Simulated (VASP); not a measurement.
# TiO2 (Fm-3m) in VASP: further runs

The runs below take TiO2 through G0W0 quasiparticle levels, with r2SCAN, PBE.

Program: VASP 6.6.1. These are calculated values, not measurements. Logs are shortened: lines on timing, memory, paths and dates and some standing lists are left out, and cuts for length are marked.

## (1) The cell of the first run

The structure is cubic, space group Fm-3m (No. 225). The conventional cell has a = 4.794 Å, b = 4.794 Å, c = 4.794 Å, α = 90.00°, β = 90.00°, γ = 90.00°. Within 2.7 Å of Ti (site symmetry m-3m) lie 8 O at 2.08 Å. O (site symmetry -43m) has 4 Ti at 2.08 Å and 6 O at 2.40 Å within 2.7 Å.

## (2) G0W0 quasiparticle levels, r2SCAN

POSCAR reads:

```
TiO2
1.0
    0.0000000000      2.3968272541      2.3968272541
    2.3968272541      0.0000000000      2.3968272541
    2.3968272541      2.3968272541      0.0000000000
Ti O
1 2
Direct
    0.0000000000      0.0000000000      0.0000000000
    0.2500000000      0.2500000000      0.2500000000
    0.7500000000      0.7500000000      0.7500000000
```

INCAR.step1 reads:

```
PREC = Accurate ; ENCUT = 500
EDIFF = 1E-8 ; ISMEAR = 0
SIGMA = 0.01 ; LREAL = F
LASPH = T ; NELM = 100
ALGO = Normal ; LWAVE = T
LCHARG = F ; METAGGA = R2SCAN
LMIXTAU = T
```

INCAR.step2 reads:

```
PREC = Accurate ; ENCUT = 500
EDIFF = 1E-8 ; ISMEAR = 0
SIGMA = 0.01 ; LREAL = F
LASPH = T ; NELM = 1
ALGO = Exact ; LWAVE = T
LCHARG = F ; METAGGA = R2SCAN
LMIXTAU = T ; NBANDS = 42
LOPTICS = T ; ISTART = 1
```

INCAR.step3 reads:

```
PREC = Accurate ; ENCUT = 500
EDIFF = 1E-8 ; ISMEAR = 0
SIGMA = 0.01 ; LREAL = F
LASPH = T ; ALGO = EVGW0
LWAVE = F ; LCHARG = F
METAGGA = R2SCAN ; LMIXTAU = T
NELMGW = 1 ; NBANDS = 42
ENCUTGW = 60.0 ; NOMEGA = 48
PRECFOCK = Fast ; ISTART = 1
NBANDSGW = 20
```

KPOINTS reads:

```
regular mesh
0
Gamma
  4 4 4
```

Potentials or basis: VASP PAW PBE potentials, release 64 (Ti_sv_GW, O_GW).

Command:

```bash
cat potpaw_PBE.64/Ti_sv_GW/POTCAR potpaw_PBE.64/O_GW/POTCAR > POTCAR
cp INCAR.step1 INCAR
mpirun -np 1 vasp_std > vasp.out
cp INCAR.step2 INCAR
mpirun -np 1 vasp_std > vasp.out
cp INCAR.step3 INCAR
mpirun -np 1 vasp_std > vasp.out
```

OUTCAR:

```text
PREC = Accurate
   ENCUT = 500
   EDIFF = 1E-8
   ISMEAR = 0
   LREAL = F
   LASPH = T
   METAGGA = R2SCAN
   NELMGW = 1
   ENCUTGW = 60.0
   PRECFOCK = Fast
   ISTART = 1

 ion  position               nearest neighbor table
   1  0.000  0.000  0.000-   2 2.08   3 2.08   3 2.08   3 2.08   3 2.08   2 2.08   2 2.08   2 2.08

   2  0.250  0.250  0.250-   1 2.08   1 2.08   1 2.08   1 2.08
   3  0.750  0.750  0.750-   1 2.08   1 2.08   1 2.08   1 2.08

  LATTYP: Found a face centered cubic cell.
 ALAT       =     4.7936545082

  Lattice vectors:

 A1 = (   0.0000000000,   2.3968272541,   2.3968272541)
 A2 = (   2.3968272541,   0.0000000000,   2.3968272541)
 A3 = (   2.3968272541,   2.3968272541,   0.0000000000)

Analysis of symmetry for initial positions (statically):
=====================================================================
 Subroutine PRICEL returns:
 Original cell was already a primitive cell.

 Routine SETGRP: Setting up the symmetry group for a
 face centered cubic supercell.

 Subroutine GETGRP returns: Found 48 space group operations
 (whereof 48 operations were pure point group operations)
 out of a pool of 48 trial point group operations.

The static configuration has the point symmetry O_h .

Analysis of symmetry for dynamics (positions and initial velocities):
=====================================================================
 Subroutine PRICEL returns:
 Original cell was already a primitive cell.

 Routine SETGRP: Setting up the symmetry group for a
 face centered cubic supercell.

 Subroutine GETGRP returns: Found 48 space group operations
 (whereof 48 operations were pure point group operations)
 out of a pool of 48 trial point group operations.

The dynamic configuration has the point symmetry O_h .

 Subroutine INISYM returns: Found 48 space group operations
 (whereof 48 operations are pure point group operations),
 and found     1 'primitive' translations

----------------------------------------------------------------------------------------

                                     Primitive cell

  volume of cell :      27.5385

  direct lattice vectors                    reciprocal lattice vectors
     0.000000000  2.396827254  2.396827254    -0.208609110  0.208609110  0.208609110
     2.396827254  0.000000000  2.396827254     0.208609110 -0.208609110  0.208609110
     2.396827254  2.396827254  0.000000000     0.208609110  0.208609110 -0.208609110

[... 43 lines left out ...]
  0.250000  0.000000  0.000000      8.000000
  0.500000  0.000000  0.000000      4.000000
  0.250000  0.250000  0.000000      6.000000
  0.500000  0.250000  0.000000     24.000000
 -0.250000  0.250000  0.000000     12.000000
  0.500000  0.500000  0.000000      3.000000
 -0.250000  0.500000  0.250000      6.000000
   k-points           NKPTS =      8   k-points in BZ     NKDIM =     64   number of bands    NBANDS=     42
   number of dos      NEDOS =    301   number of ions     NIONS =      3
   total plane-waves  NPLWV =  21952
   dimension x,y,z NGX =    28 NGY =   28 NGZ =   28
   dimension x,y,z NGXF=    56 NGYF=   56 NGZF=   56
   ions per type =               1   2
   NGX,Y,Z   is equivalent  to a cutoff of  13.73, 13.73, 13.73 a.u.
   NGXF,Y,Z  is equivalent  to a cutoff of  27.47, 27.47, 27.47 a.u.
 SYSTEM =  unknown system
   PREC   = accura    normal or accurate (medium, high low for compatibility)
   ISTART =      1    job   : 0-new  1-cont  2-samecut
   ICHARG =      0    charge: 1-file 2-atom 10-const
   ISPIN  =      1    spin polarized calculation?
   LNONCOLLINEAR =      F non collinear calculations
   LSORBIT =      F    spin-orbit coupling
   LASPH  =      T    aspherical Exc in radial PAW
   ENCUT  =  500.0 eV  36.75 Ry    6.06 a.u.   6.18  6.18  6.18*2*pi/ulx,y,z
   NELM   =     60;   NELMIN=  2; NELMDL=  0     # of ELM steps
   EDIFF  = 0.1E-07   stopping-criterion for ELM
   LREAL  =      F    real-space projection
   EDIFFG = 0.1E-06   stopping-criterion for IOM
   NSW    =      0    number of steps for IOM
   IBRION =     -1    ionic relax: 0-MD 1-quasi-New 2-CG
   NFREE  =      0    steps in history (QN), initial steepest desc. (CG)
   ISIF   =      0    stress and relaxation
   ISYM   =      3    0-nonsym 1-usesym 2-fastsym
   POTIM  = 0.5000    time-step for ionic-motion
   TEBEG  =    0.0;   TEEND  =   0.0 temperature during run
   PSTRESS=    0.0 pullay stress
   NELECT =      24.0000    total number of electrons
   NUPDOWN=      -1.0000    fix difference up-down
   EMIN   =  10.00;   EMAX   =-10.00  energy-range for DOS
   EFERMI =   0.00;   METHOD = LEGACY
   ISMEAR =     0;   SIGMA  =   0.01  broadening in eV -4-tet -1-fermi 0-gaus
   EFERMI_NEDOS =   21; number of points for ismear=-14 and -15
   IALGO  =     38    algorithm
   IMIX   =      4    mixing-type and parameters
     AMIX     =   0.40;   BMIX     =  1.00
     AMIX_MAG =   1.60;   BMIX_MAG =  1.00
  volume/ion in A,a.u.               =       9.18        61.95
  Fermi-wavevector in a.u.,A,eV,Ry     =   1.563742  2.955044 33.270189  2.445290
  Thomas-Fermi vector in A             =   2.666469
   LORBIT       =      0    0 simple, 1 ext, 2 COOP (PROOUT), +10 PAW based schemes
   METAGGA = R2SCAN    functional components
   LHFCALC =     T    Hartree Fock is set to
   PRECFOCK=fast      Normal, Fast or Accurate (Low or Medium for compatibility)
   ENCUT4O =  -1.0   cutoff for four orbital integrals eV
   NKREDX  =     1    reduce k-point grid by
   NKREDY  =     1    reduce k-point grid by
   NKREDZ  =     1    reduce k-point grid by
   AEXX    =    1.0000 exact exchange contribution
   HFSCREEN=    0.0000 screening length (either q_TF or 0.3 A-1)
   HFSCREENC=   0.0000 screening length for correlation (either q_TF or 0.3 A-1)
   ENCUTFOCK=  -1.0 apply spherical cutoff to Coloumb kernel
   IVDW    =     0    specifies the selected vdW correction
   LEPSILON=     F    determine dielectric tensor
   LRPA    =     F    only Hartree local field effects (RPA)
   LRPAFORCE           =     F    calculate RPA forces
   ENCUTGW             =  60.0    cutoff for response function in eV
   ENCUTGWSOFT         =  48.0    soft cutoff for Coulomb kernel in GW response function in eV
   ENCUTLF             =  -1.0    cutoff for local field effects
   NELMGW              =     1    number of iterations in solving QP/BSE equation
   NELMHF              =     1    number of iterations in the inner HF iteration
   NKREDLFX            =     1    NKREDLFY  =   1   NKREDLFZ  =   1
 non-spin polarized calculation
 Gauss-broadening in eV      SIGMA  =   0.01
  energy-cutoff  :      500.00
  volume of cell :       27.54
 maximum number of plane-waves:       725
 NGX is ok and might be reduce to    28
  NGX = 14; NGY = 14; NGZ = 14
   NGX = 13   NGY = 13   NGZ = 13
 maximum number of plane-waves:        34
 NGX is ok and might be reduce to    10

 QP shifts <psi_nk| G(iteration)W_0 |psi_nk>: iteration 1
 for sc-GW calculations column KS-energies equals QP-energies in previous step
 and V_xc(KS)=  KS-energies - (<T + V_ion + V_H > + <T+V_H+V_ion>^1  + <V_x>^1)

 k-point   1 :       0.0000    0.0000    0.0000
  band No.  KS-energies  QP-energies   sigma(KS)   V_xc(KS)     V^pw_x(r,r')   Z            occupation Imag(sigma)

      1     -52.9748     -54.6512     -29.7379     -27.0179     -41.6317       0.6163       2.0000       1.5334
      2     -27.9856     -28.3658     -25.8319     -25.2636     -34.5589       0.6690       2.0000       1.0098
      3     -27.9856     -28.3658     -25.8319     -25.2636     -34.5589       0.6690       2.0000       1.0098
      4     -27.9856     -28.3658     -25.8319     -25.2636     -34.5589       0.6690       2.0000       1.0098
      5     -13.7246     -14.2187     -21.0763     -20.3441     -30.7976       0.6748       2.0000       1.7148
      6      -9.8925     -10.7447     -23.7576     -22.5751     -32.2724       0.7208       2.0000       1.2276
[... 167 lines left out ...]
      6     -11.6012     -12.2744     -22.6920     -21.7163     -31.6289       0.6899       2.0000       1.3621
[... 12 lines left out ...]
     19      24.2564      25.3434     -13.0663     -14.3875      -7.4177       0.8227       0.0000      -0.8532
     20      24.6811      25.6034     -12.0261     -13.1101      -6.4510       0.8509       0.0000      -0.9750
```

Run time: 5.7 min. Hardware: 1 thread of Intel Xeon 8259CL, shared host; peak memory 0.26 GiB.

What came out:

```yaml
Band_gap_on_the_k_mesh_mean-field_level: 1.51 eV, indirect (least direct gap 2.21 eV)
Quasiparticle_gap: 2.58 eV
Least_direct_quasiparticle_gap: 3.23 eV
```

Mean-field levels at points of the mesh, in eV from the valence-band top:
| k point | band 8 | band 9 | band 10 | band 11 | band 12 | band 13 | band 14 | band 15 | band 16 |
| --- | --- | --- | --- | --- | --- | --- | --- | --- | --- |
| (0.00, 0.00, 0.00) | -6.18 | -6.18 | -0.91 | -0.91 | -0.91 | 1.51 | 1.51 | 5.72 | 5.72 |
| (0.50, 0.00, 0.00) | -5.04 | -3.49 | -3.36 | -2.62 | -2.62 | 1.83 | 1.83 | 3.16 | 5.32 |
| (0.50, 0.50, 0.00) | -4.77 | -4.77 | -2.14 | -2.14 | 0.00 | 2.21 | 2.22 | 3.19 | 4.48 |

Caveat: the k points lie up to 0.57 Å⁻¹ apart; screening cutoff and mesh are small and nothing is extrapolated, so the quasiparticle values aren't converged. A k mesh can miss the band edges.

## (3) G0W0 quasiparticle levels, PBE

POSCAR is that of step 2.

INCAR.step1 reads:

```
SYSTEM = TiO2
ALGO = Normal
EDIFF = 1E-8
ENCUT = 500
GGA = PE
ISMEAR = 0
LASPH = .True.
LCHARG = .False.
LREAL = .False.
LWAVE = .True.
NELM = 100
PREC = Accurate
SIGMA = 0.01
```

INCAR.step2 reads:

```
SYSTEM = TiO2
ALGO = Exact
EDIFF = 1E-8
ENCUT = 500
GGA = PE
ISMEAR = 0
ISTART = 1
LASPH = .True.
LCHARG = .False.
LOPTICS = .True.
LREAL = .False.
LWAVE = .True.
NBANDS = 48
NELM = 1
PREC = Accurate
SIGMA = 0.01
```

INCAR.step3 reads:

```
SYSTEM = TiO2
ALGO = EVGW0
EDIFF = 1E-8
ENCUT = 500
ENCUTGW = 60.0
GGA = PE
ISMEAR = 0
ISTART = 1
LASPH = .True.
LCHARG = .False.
LREAL = .False.
LWAVE = .False.
NBANDS = 48
NBANDSGW = 20
NELMGW = 1
NOMEGA = 48
PREC = Accurate
PRECFOCK = Fast
SIGMA = 0.01
```

KPOINTS reads:

```
k-points
0
Gamma
  4 4 4
  0 0 0
```

Potentials or basis: VASP PAW PBE potentials, release 64 (Ti_sv_GW, O_GW).

Command:

```bash
cat potpaw_PBE.64/Ti_sv_GW/POTCAR potpaw_PBE.64/O_GW/POTCAR > POTCAR
cp INCAR.step1 INCAR
mpirun -np 1 vasp_std > vasp.out
cp INCAR.step2 INCAR
mpirun -np 1 vasp_std > vasp.out
cp INCAR.step3 INCAR
mpirun -np 1 vasp_std > vasp.out
```

OUTCAR:

```text
SYSTEM = TiO2
   EDIFF = 1E-8
   ENCUT = 500
   ENCUTGW = 60.0
   GGA = PE
   ISMEAR = 0
   ISTART = 1
   LASPH = .True.
   LREAL = .False.
   NELMGW = 1
   PREC = Accurate
   PRECFOCK = Fast

 ion  position               nearest neighbor table
   1  0.000  0.000  0.000-   2 2.08   3 2.08   3 2.08   3 2.08   3 2.08   2 2.08   2 2.08   2 2.08

   2  0.250  0.250  0.250-   1 2.08   1 2.08   1 2.08   1 2.08
   3  0.750  0.750  0.750-   1 2.08   1 2.08   1 2.08   1 2.08

  LATTYP: Found a face centered cubic cell.
 ALAT       =     4.7936545082

  Lattice vectors:

 A1 = (   0.0000000000,   2.3968272541,   2.3968272541)
 A2 = (   2.3968272541,   0.0000000000,   2.3968272541)
 A3 = (   2.3968272541,   2.3968272541,   0.0000000000)

Analysis of symmetry for initial positions (statically):
=====================================================================
 Subroutine PRICEL returns:
 Original cell was already a primitive cell.

 Routine SETGRP: Setting up the symmetry group for a
 face centered cubic supercell.

[... 122 lines left out ...]
     AMIX     =   0.40;   BMIX     =  1.00
     AMIX_MAG =   1.60;   BMIX_MAG =  1.00
  volume/ion in A,a.u.               =       9.18        61.95
  Fermi-wavevector in a.u.,A,eV,Ry     =   1.563742  2.955044 33.270189  2.445290
  Thomas-Fermi vector in A             =   2.666469
   LORBIT       =      0    0 simple, 1 ext, 2 COOP (PROOUT), +10 PAW based schemes
   GGA     = PE    functional components
   LHFCALC =     T    Hartree Fock is set to
   PRECFOCK=fast      Normal, Fast or Accurate (Low or Medium for compatibility)
   ENCUT4O =  -1.0   cutoff for four orbital integrals eV
   NKREDX  =     1    reduce k-point grid by
   NKREDY  =     1    reduce k-point grid by
   NKREDZ  =     1    reduce k-point grid by
   AEXX    =    1.0000 exact exchange contribution
   HFSCREEN=    0.0000 screening length (either q_TF or 0.3 A-1)
   HFSCREENC=   0.0000 screening length for correlation (either q_TF or 0.3 A-1)
   ENCUTFOCK=  -1.0 apply spherical cutoff to Coloumb kernel
   IVDW    =     0    specifies the selected vdW correction
   LEPSILON=     F    determine dielectric tensor
   LRPA    =     F    only Hartree local field effects (RPA)
   LRPAFORCE           =     F    calculate RPA forces
   ENCUTGW             =  60.0    cutoff for response function in eV
   ENCUTGWSOFT         =  48.0    soft cutoff for Coulomb kernel in GW response function in eV
   ENCUTLF             =  -1.0    cutoff for local field effects
   NELMGW              =     1    number of iterations in solving QP/BSE equation
   NELMHF              =     1    number of iterations in the inner HF iteration
   NKREDLFX            =     1    NKREDLFY  =   1   NKREDLFZ  =   1
 non-spin polarized calculation
 Gauss-broadening in eV      SIGMA  =   0.01
  energy-cutoff  :      500.00
  volume of cell :       27.54
 maximum number of plane-waves:       725
 NGX is ok and might be reduce to    28
  NGX = 14; NGY = 14; NGZ = 14
   NGX = 13   NGY = 13   NGZ = 13
 maximum number of plane-waves:        34
 NGX is ok and might be reduce to    10

 QP shifts <psi_nk| G(iteration)W_0 |psi_nk>: iteration 1
 for sc-GW calculations column KS-energies equals QP-energies in previous step
 and V_xc(KS)=  KS-energies - (<T + V_ion + V_H > + <T+V_H+V_ion>^1  + <V_x>^1)

 k-point   1 :       0.0000    0.0000    0.0000
  band No.  KS-energies  QP-energies   sigma(KS)   V_xc(KS)     V^pw_x(r,r')   Z            occupation Imag(sigma)

      1     -50.3638     -53.1624     -29.5075     -24.9370     -41.6328       0.6123       2.0000       1.5537
      2     -26.4532     -27.4100     -25.6829     -24.2290     -34.5768       0.6581       2.0000       1.0089
      3     -26.4532     -27.4100     -25.6829     -24.2290     -34.5768       0.6581       2.0000       1.0089
      4     -26.4532     -27.4100     -25.6829     -24.2290     -34.5768       0.6581       2.0000       1.0089
      5     -12.3776     -13.7266     -20.7294     -18.7116     -30.6069       0.6685       2.0000       1.7314
      6      -8.5454     -10.3482     -23.5090     -20.9987     -32.1672       0.7182       2.0000       1.2293
[... 167 lines left out ...]
      6     -10.2524     -11.8004     -22.4026     -20.1350     -31.4888       0.6826       2.0000       1.3593
[... 12 lines left out ...]
     19      23.4093      24.9827     -13.5788     -15.5098      -7.6230       0.8148       0.0000      -0.8660
     20      23.9380      25.2387     -12.4693     -14.0247      -6.6111       0.8362       0.0000      -1.0098
```

OUTCAR.step1:

```text
SYSTEM = TiO2
   EDIFF = 1E-8
   ENCUT = 500
   GGA = PE
   ISMEAR = 0
   LASPH = .True.
   LREAL = .False.
   NELM = 100
[... 357 lines left out ...]
      0.00000      0.00000      0.00000        -0.000000      0.000000     -0.000000
      1.19841      1.19841      1.19841         0.000000      0.000000      0.000000
      3.59524      3.59524      3.59524        -0.000000     -0.000000     -0.000000
 -----------------------------------------------------------------------------------
    total drift:                               -0.000000     -0.000000      0.000000

  FREE ENERGIE OF THE ION-ELECTRON SYSTEM (eV)
  ---------------------------------------------------
  free  energy   TOTEN  =       -28.3265231772 eV

  energy  without entropy=      -28.3265231772  energy(sigma->0) =      -28.32652318
```

It took 48 s on 1 thread of Intel Xeon 6975P-C (Granite Rapids), shared host; peak memory 0.24 GiB.

Results:

```
Band gap on the k mesh, mean-field level : 1.14 eV, indirect (least direct gap 1.85 eV)
Quasiparticle gap                        : 2.67 eV
Least direct quasiparticle gap           : 3.40 eV
```

Caveat: the k points lie up to 0.57 Å⁻¹ apart; screening cutoff and mesh are small and nothing is extrapolated, so the quasiparticle values aren't converged.

A second look at the settings:

There is a warning in the output of the VASP runs behind these results:

```
Automatic setting of frequency mesh for GW failed. Frequency mesh
properly not suitable for determining QP energies. Consider
increasing number of kpoints.
```

The frequency grid is too coarse. The warning speaks of k-points, but it appears when OMEGAMAX/NOMEGA is more than about half the Kohn–Sham gap, and a denser frequency grid ends it on the same k mesh.

The runs in the next table were repeated with the change shown and all else as before, and then once more to test whether that is enough. The warning no longer appears.

| run | change | quantity | first run | second run | third run |
| --- | --- | --- | --- | --- | --- |
| TiO2, PBE, 4×4×4 mesh | NOMEGA 48 → 96, OMEGAMAX default → 30, then NOMEGA 192 | quasiparticle gap (eV) | 2.67 | 2.46 | 2.42 |
| TiO2, r2SCAN, 4×4×4 mesh | NOMEGA 48 → 96, OMEGAMAX default → 30, then NOMEGA 192 | quasiparticle gap (eV) | 2.58 | 2.36 | 2.36 |

The first change moves the values by up to 0.22 eV, and the next by up to 0.04 eV, which is a guide to the uncertainty that this setting still leaves. The k mesh, the bands and the response cutoff are unchanged, so this says nothing about their convergence.

All runs used VASP 6.6.1, the later ones in a build with local bug fixes that don't change this comparison. The second runs took 68 s to 109 s each on one core of an Intel Xeon, on a shared host.
